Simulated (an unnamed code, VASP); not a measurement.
# TaAu (Au-Ta-Ta-Au stack, (111) layers) in two plane-wave programs

Aim: how closely do two programs agree when they are given the same cell, functional and k mesh? The cell is taken from a series of runs on this material, whose earlier steps may have relaxed, scaled, displaced or heated it; both programs get it as it stands.

Main program and level: unnamed code; plane waves, with VASP 6.6.1 beside it; LDA.

## Step 1: Starting point

The cell holds 4 atoms: 2 Au and 2 Ta. Cell: a = 2.826 Å, b = 2.826 Å, c = 38.246 Å, α = 90.0°, β = 90.0°, γ = 120.0°. It derives from TaAu. Vacuum lies along c.

## Step 2: unnamed code: zone-centre phonons, LDA

The unnamed code runs on its PAW soft_1 files.

Second derivatives magnify differences that forces hide, and they need a tight electronic threshold.

input.yaml reads:

```yaml
crystal:
  lattice:
    - [2.8264325934, 2.7669e-06, 0.0]
    - [-1.4132186929, 2.4477610445, 0.0]
    - [0.0, 0.0, 38.2464778836]
  atoms:
    - { symbol: Au, position: [0.0, 0.0, 0.1441661372] }
    - { symbol: Ta, position: [0.3333333333, 0.6666666667, 0.2051030032] }
    - { symbol: Ta, position: [0.6666666667, 0.3333333333, 0.2713654459] }
    - { symbol: Au, position: [0.0, 0.0, 0.3323023119] }
  periodic: [true, true, false]
kpoints:
  mp_grid: { grid: [6, 6, 1] }
hamiltonian:
  xc: lda
  pseudopotentials: { kind: paw, paw: { folder: soft_1 }, xc_functional: pbe }
scf:
  occupations: { method: methfessel_paxton, width: 0.2 }
output:
  eigenvalues: true
phonons:
  method: dfpt
  qmesh: [2, 2, 1]
  temperatures: { t_max: 1000, t_step: 50 }
  qpath:
    path:
      - [0.0, 0.0, 0.0]
      - [0.5, 0.0, 0.0]
      - [0.33333333, 0.33333333, 0.0]
      - [0.0, 0.0, 0.0]
    npoints: 10
```

Started as:

```bash
dft run input.yaml --threads 4 --pin off --max-ram 12288MiB --backend cpu --events-out ev --progress --plain --runs-dir out
```

Numbers of over 12 decimals in the logs are rounded to 6 here.

Log:

```text
Warning: crystal.symmetry: narrowed to the stabiliser of the run's FFT grids — unitary ops 12 → 6. A phonons.method: dfpt run fills in the rows of the dynamical matrix that it does not solve by its symmetry operations, which is exact only for operations that map its FFT grids onto themselves: filled in by any other, the frequencies could depend on the order in which like atoms are typed, or, by more than the grids' own error, on where the crystal sits among the grids' points. Excluded: 6 operations. The run can therefore solve more perturbations, solve them on more k-points, or both, and cost more. [rest of the remark cut]
Engine: dft, aarch64-unknown-linux-gnu
Pseudopotentials: kind: paw
Pseudopotential: Au, paw, valence charge 19, recommended cutoff 420 eV (normal), soft_1/Au.paw
Pseudopotential: Ta, paw, valence charge 13, recommended cutoff 420 eV (normal), soft_1/Ta.paw
Functional definition: SPW92
  exchange = slater_x
  correlation = pw_c
Crystal: 4 atoms, lattice volume = 264.606 Å³
Basis set: ecut = 420 eV, 5203 PW (Γ), exchange–correlation on 40×40×512 points (8 copies of the dense FFT grid, shifted against one another)
Bands: 39, of which v1, the nominal top of the filled ones, is band 32 counted from 1 (31 counted from 0)
Symmetry: 12 space group operations
k-points: 7 of 36 (irreducible under 6 space group operations, time reversal used)
Non-local potential: Au, projectors of the file, l = 0: 3, l = 1: 2, l = 2: 2, l = 3: 1
Non-local potential: Ta, projectors of the file, l = 0: 3, l = 1: 2, l = 2: 2, l = 3: 1
PAW form: soft (Blöchl's): semilocal exchange-correlation on the pseudo side does not see the compensation charge
PAW frozen core: Au, regenerated for the run's functional, and the local potential with it (the file was generated under x = pbe(κ = 0.804, μ = 0.219515), c = pbe(β = 0.066725))
PAW frozen core: Ta, regenerated for the run's functional, and the local potential with it (the file was generated under x = pbe(κ = 0.804, μ = 0.219515), c = pbe(β = 0.066725))
PAW one-centre angular grid: Au, 590 points (default); XC on 64 Gauss nodes
PAW one-centre angular grid: Ta, 590 points (default); XC on 64 Gauss nodes
Initial density: superposition of atomic densities (neutral atoms: chi_scale 0, normalization atom)
Initial wavefunctions: pseudopotential atomic-orbital guess
Functional: x = slater, c = lda
SCF iter   1: F=—  HF=-45104.994332 eV  |F-HF|=—  |Δ(HF+E_count)|=         —  Δρ=8.46e-2  dr2=1.41e2  ethr=3.10e-3  ⟨swp⟩=15.0  Hψ=1997  notcnv=0
preconditioner: auto → LDOS  [insulator: Δε(μ)=0.155 eV  Ē_g=5.610 eV  σ=0.200 eV  W_gap=0.53  n_scr=26 (ndim 8)  ℏωp=12.9 eV  f_vac=0.711  D(μ)=2.06/eV (n_scr^D=14)  ε∞_Penn≈6.3  β→1.0]
SCF iter   2: F=—  HF=-45101.980632 eV  |F-HF|=—  |Δ(HF+E_count)|=    3.01e0  S|Δr|=    0.00e0  Δρ=5.65e-2  dr2=4.32e1  ethr=3.10e-3  ⟨swp⟩=5.4  Hψ=903  notcnv=0  defer=3
SCF iter   3: F=—  HF=-45098.261811 eV  |F-HF|=—  |Δ(HF+E_count)|=    3.72e0  S|Δr|=    0.00e0  Δρ=1.07e-2  dr2=7.68e-1  ethr=3.10e-3  ⟨swp⟩=4.1  Hψ=762  notcnv=0  defer=7
SCF iter   4: F=—  HF=-45098.157979 eV  |F-HF|=—  |Δ(HF+E_count)|=   1.04e-1  S|Δr|=    0.00e0  Δρ=3.79e-3  dr2=1.26e-1  ethr=1.20e-3  ⟨swp⟩=2.4  Hψ=498  notcnv=0  defer=5
SCF iter   5: F=—  HF=-45098.146143 eV  |F-HF|=—  |Δ(HF+E_count)|=   1.18e-2  S|Δr|=    0.00e0  Δρ=9.48e-4  dr2=4.51e-3  ethr=1.96e-4  ⟨swp⟩=3.1  Hψ=479  notcnv=0  defer=5
SCF iter   6: F=—  HF=-45098.146064 eV  |F-HF|=—  |Δ(HF+E_count)|=   7.82e-5  S|Δr|=    0.00e0  Δρ=5.91e-4  dr2=1.63e-3  ethr=7.05e-6  ⟨swp⟩=3.7  Hψ=645  notcnv=0  defer=5
SCF iter   7: F=—  HF=-45098.145866 eV  |F-HF|=—  |Δ(HF+E_count)|=   1.98e-4  S|Δr|=    0.00e0  Δρ=9.60e-5  dr2=3.98e-5  ethr=2.55e-6  ⟨swp⟩=3.6  Hψ=562  notcnv=0  defer=5
SCF iter   8: F=—  HF=-45098.145861 eV  |F-HF|=—  |Δ(HF+E_count)|=   5.32e-6  S|Δr|=    0.00e0  Δρ=4.51e-5  dr2=9.54e-6  ethr=6.22e-8  ⟨swp⟩=3.1  Hψ=577  notcnv=0  defer=5
SCF iter   9: F=—  HF=-45098.145894 eV  |F-HF|=—  |Δ(HF+E_count)|=   3.34e-5  S|Δr|=    0.00e0  Δρ=1.05e-5  dr2=3.10e-7  ethr=1.49e-8  ⟨swp⟩=3.6  Hψ=591  notcnv=0  defer=5
SCF iter  10: F=—  HF=-45098.146101 eV  |F-HF|=—  |Δ(HF+E_count)|=   2.08e-4  S|Δr|=    0.00e0  Δρ=4.79e-6  dr2=3.42e-8  ethr=4.85e-10  ⟨swp⟩=4.0  Hψ=691  notcnv=0  defer=5
SCF iter  11: F=—  HF=-45098.146101 eV  |F-HF|=—  |Δ(HF+E_count)|=   3.43e-9  S|Δr|=    0.00e0  Δρ=1.54e-6  dr2=3.86e-9  ethr=5.34e-11  ⟨swp⟩=3.9  Hψ=634  notcnv=0  defer=5
SCF iter  12: F=—  HF=-45098.146101 eV  |F-HF|=—  |Δ(HF+E_count)|=   2.13e-8  S|Δr|=    0.00e0  Δρ=6.50e-7  dr2=5.91e-10  ethr=6.03e-12  ⟨swp⟩=3.9  Hψ=693  notcnv=0  defer=5
SCF iter  13: F=—  HF=-45098.146101 eV  |F-HF|=—  |Δ(HF+E_count)|=  2.18e-11  S|Δr|=    0.00e0  Δρ=2.09e-7  dr2=4.15e-11  ethr=1.00e-12  ⟨swp⟩=4.0  Hψ=671  notcnv=0  defer=5
SCF iter  14: F=-45098.146101 eV  HF=-45098.146101 eV  |F-HF|=2.40e-10  |Δ(HF+E_count)|=   3.71e-9  S|Δr|=    0.00e0  Δρ=2.85e-8  dr2=3.33e-12  ethr=1.00e-12  ⟨swp⟩=22.0  Hψ=2338  notcnv=0
SCF 1 converged in 14 iterations: F = -45098.146101 eV  dr2 = 3.33e-12
  greatest PAW one-centre occupation: 1.001 electrons in one spin orbital (limit 2), on the Au atom at site 3 (counted from 0), in its partial waves of l = 0
phonons: the bands overlap, so this run is a metal and interpolates without the dipole-dipole term. If the crystal is really an insulator or semiconductor, its LO-TO splitting is missing
NSCF: frozen V_eff on 7 k-points
NSCF: frozen V_eff on 20 k-points
DFPT response loops at q = (0, 0, 0) (fractional): preconditioner auto → none (partly filled bands, converged f_vac=0.708); β = 0.50; Broyden in place of MSR1
NSCF: frozen V_eff on 40 k-points
DFPT response loops at q = (0, -0.5, 0) (fractional): mixed as the last ones told, above
SCF converged after 14 iterations
Stability not checked: this state was not tested for a lower state beside it, because cold or Methfessel-Paxton smearing, or corrected tetrahedra, fill the levels in a way that the test cannot read (fill_not_monotonic; see scf.lower_state_search)
Free energy (F): -45098.146101 eV
Harris-Foulkes:  -45098.146101 eV  (|F-HF|=2.40e-10)
Internal energy: -45098.142103 eV  (E = F + TS)
E sigma→0 (E₀):  -45098.145102 eV
Entropy (-TS):   -0.003999 eV (-1.000 meV/atom)
Fermi energy:    -4.998279 eV
--- Per-component energies (eV) ---
  E_band       = -2239.136312
  E_kinetic    = 1948.441792
  E_local      = -337222.289614  (includes V_loc(G=0)·N_el)
  E_nonlocal   = 197.217666
  E_hartree    = 167423.941349
  E_xc         = -1066.645938
  E_vxc        = -992.424623  (∫ρ·V_xc dr)
  E_paw        = -35010.271997  (= ΣΔE_a)
  E_vpaw       = -1017.967982  (= ΣTr[D̂ρ^β])
  E_aug_tail   = 0.003240  (compensation charges beyond the density's cutoff)
  E_ewald      = 158629.897912
  E_core_change = 1.563486  (= ΣΔE_core)
  E_smearing   = -0.003999  (= −TS)
  E_closure    = -0.000000  (closes the sum)
  Σ components = -45098.146101   (vs F -45098.146101, Δ=0.00e0)
--- Band table (eV; the first three rows and the last of 7) ---
  k-point 0: bands = [... 28 lower, -8.3403, -8.3403, -6.1203, -5.5919, -5.0103, -4.3689, -4.3689, -4.0876, ... 3 higher]
  k-point 1: bands = [... 28 lower, -8.4673, -8.2009, -5.9684, -5.3945, -5.2717, -4.5519, -4.1282, -3.3586, ... 3 higher]
  k-point 2: bands = [... 28 lower, -7.8637, -7.8188, -6.6634, -5.3223, -4.3404, -4.0929, -2.8422, -2.0280, ... 3 higher]
  k-point 6: bands = [... 28 lower, -6.4603, -5.4414, -5.2914, -4.9355, -4.9355, -3.3652, -1.6484, -1.6484, ... 3 higher]
--- Phonons (Γ-DFPT): 8 representative perturbations + reference (Σ response iterations 46) ---
  ASR residual: 3.666e-4 → 0.000e0 eV/Å²; symmetrization residual: 2.311e-4 eV/Å²
  The last average, over the group as it would stand without the narrowing to the FFT grids, took up to 2.829e-5 eV/Å² of the zone centre's force constants
  ASR residual per site (eV/Å²): 1.04e-4 3.67e-4 3.54e-4 1.61e-4
  Γ frequencies (cm⁻¹): -47.72 -47.72 0.00 0.00 0.00 46.53 46.53 60.82 60.82 70.53 121.20 174.04
--- Phonons (arbitrary-q DFPT): 2 irreducible q on the 2×2×1 mesh ---
  q = [0.0000, 0.0000, 0.0000] (star 1, of the zone-centre solve; hermiticity 3.88e-5, symmetrization 7.42e-6, taken by the last average 2.37e-6): -47.72 -47.72 -0.00 0.00 0.00 46.53 46.53 60.82 60.82 70.53 121.20 174.04
  q = [0.0000, -0.5000, 0.0000] (star 3, 12 solved perturbations in 212 linear systems a pass and spin channel, the states on 20 of 36 k-point pairs; hermiticity 1.48e-5, symmetrization 8.53e-6, taken by the last average 1.87e-6): 69.42 69.68 73.44 79.61 103.97 108.81 118.24 127.43 149.52 153.09 167.29 169.04
  sum rule: each row above includes the acoustic sum rule's correction from the zone centre's row sums; it moved no ω² by more than (0.74 cm⁻¹)²
  mesh force constants: q→R imaginary residual 9.93e-18; ASR residual 3.666e-4 → 0.000e0 eV/Å²; symmetrization residual 1.243e-14 eV/Å²
  interpolated dispersion: 31 rows × 12 modes
  density of states and harmonic sums: on the 26×26×1 q-mesh, interpolated from the force constants of a 2×2×1 supercell (no non-analytic term)
  largest difference from the sums on the solved wave vectors: F 2.43e-1 eV, S 3.41e-4 and C_V 9.80e-5 eV/K
  zero-point energy: 0.077406 eV/cell   skipped modes (ω ≤ 0): 15, of them read as no rigid motion or as one in doubt: 12 (1.095e-1 modes/cell left out, lowest -47.72 cm⁻¹)   left out of the sums: 9.49e-3 of the cell's modes: C_V's classical limit lies that fraction below 3 k_B per atom; for a crystal, a wire or a layer, F and S can be off by more, and a phonons.interpolated_qmesh denser along its periods is the remedy for the sampling
```

Run time: 2.6 min. Hardware: 4 threads of Arm Neoverse V1, shared host; peak memory 1 GiB.

In the SCF lines HF is the Harris–Foulkes energy and dr2 the Hartree energy of the density residual, in eV; the loop may stop once dr2 is under the threshold and the program's other checks hold. Hψ counts applications of the Hamiltonian.

(Continued in part 2 of 3.)

[Lines on the potential files, build, host, timing and source positions are cut from VASP's logs without a mark.]

[Logs are printed without paths, hosts, clocks, repeated set-up lines and the standing remarks that a program may print on its own settings, such as how far it seeks lower states.]

[Hosts, paths, dates, database ids (printed as entryN), source tags and the programs' standing remarks are cut or masked in the printed files.]

[VASP runs that did not converge can be left out without a line of their own.]
